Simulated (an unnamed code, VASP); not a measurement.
## MgO: VASP beside the unnamed code

```
Mg O
1.0
     0.00000    2.07963    2.07963
     2.07963    0.00000    2.07963
     2.07963    2.07963    0.00000
Mg O
1 1
Direct
  0.00000 0.00000 0.00000
  0.50000 0.50000 0.50000
```

Alike in both runs: task relaxation of cell and atoms; functional LDA; k mesh 10 × 10 × 10; no spin polarisation.

|  | VASP | unnamed code |
| --- | --- | --- |
| version | VASP 6.6.1 | unnamed code |
| potentials or method | VASP PAW LDA potentials, release 64 (Mg_sv, O), cutoff 600 eV | scalar-relativistic, plane waves, PAW |
| occupations | gaussian, width 0.01 eV | fixed |
| valence electrons in the cell | 16 | 16 |

|  | VASP | unnamed code | unnamed code less VASP |
| --- | --- | --- | --- |
| gap on the k mesh at the Fermi level, each at its own relaxed structure (eV) | 5.03 | 5.04 | +0.002 |
| relaxed volume (Å³/atom) | 9.02 | 8.99 | -0.023 |
| relaxed cell length with the largest relative difference (Å) | 2.943 | 2.941 | -0.0025 |

LDA's correlation is that of Perdew and Zunger in VASP and of Perdew and Wang (1992) in the unnamed code.

Noted on VASP's run: the cutoff is short for stress, so the pressure is rough.

A second look at the settings:

A setting needs another look in the VASP run above. ENCUT = 600 eV leaves little margin over the default cutoff (ENMAX) of the Mg_sv potential. An incomplete basis shows most in the stress, where it acts as a false pressure (Pulay stress), and so also in a relaxed cell. The usual choice for stresses is about 1.3 times the largest ENMAX.

So the calculation was run again with this line in the INCAR, and nothing else changed:

```
ENCUT = 650
```

|  | first run | second run |
| --- | --- | --- |
| relaxed volume per atom (Å³) | 9.02 | 9.00 |
| relaxed length of the first cell vector (Å) | 2.943 | 2.941 |
| gap on the k mesh (eV) | 5.03 | 5.05 |

Here the values hardly move, which could only be known by checking.

Both runs used VASP 6.6.1, the later one in a build with local bug fixes that don't change this comparison.

Launch commands:

- VASP: `mpirun -np 1 vasp_std > vasp.out`
- unnamed code: `dft run input.yaml --threads 1 --pin off --max-ram 3072MiB --backend cpu --events-out ev --progress --plain --runs-dir out`
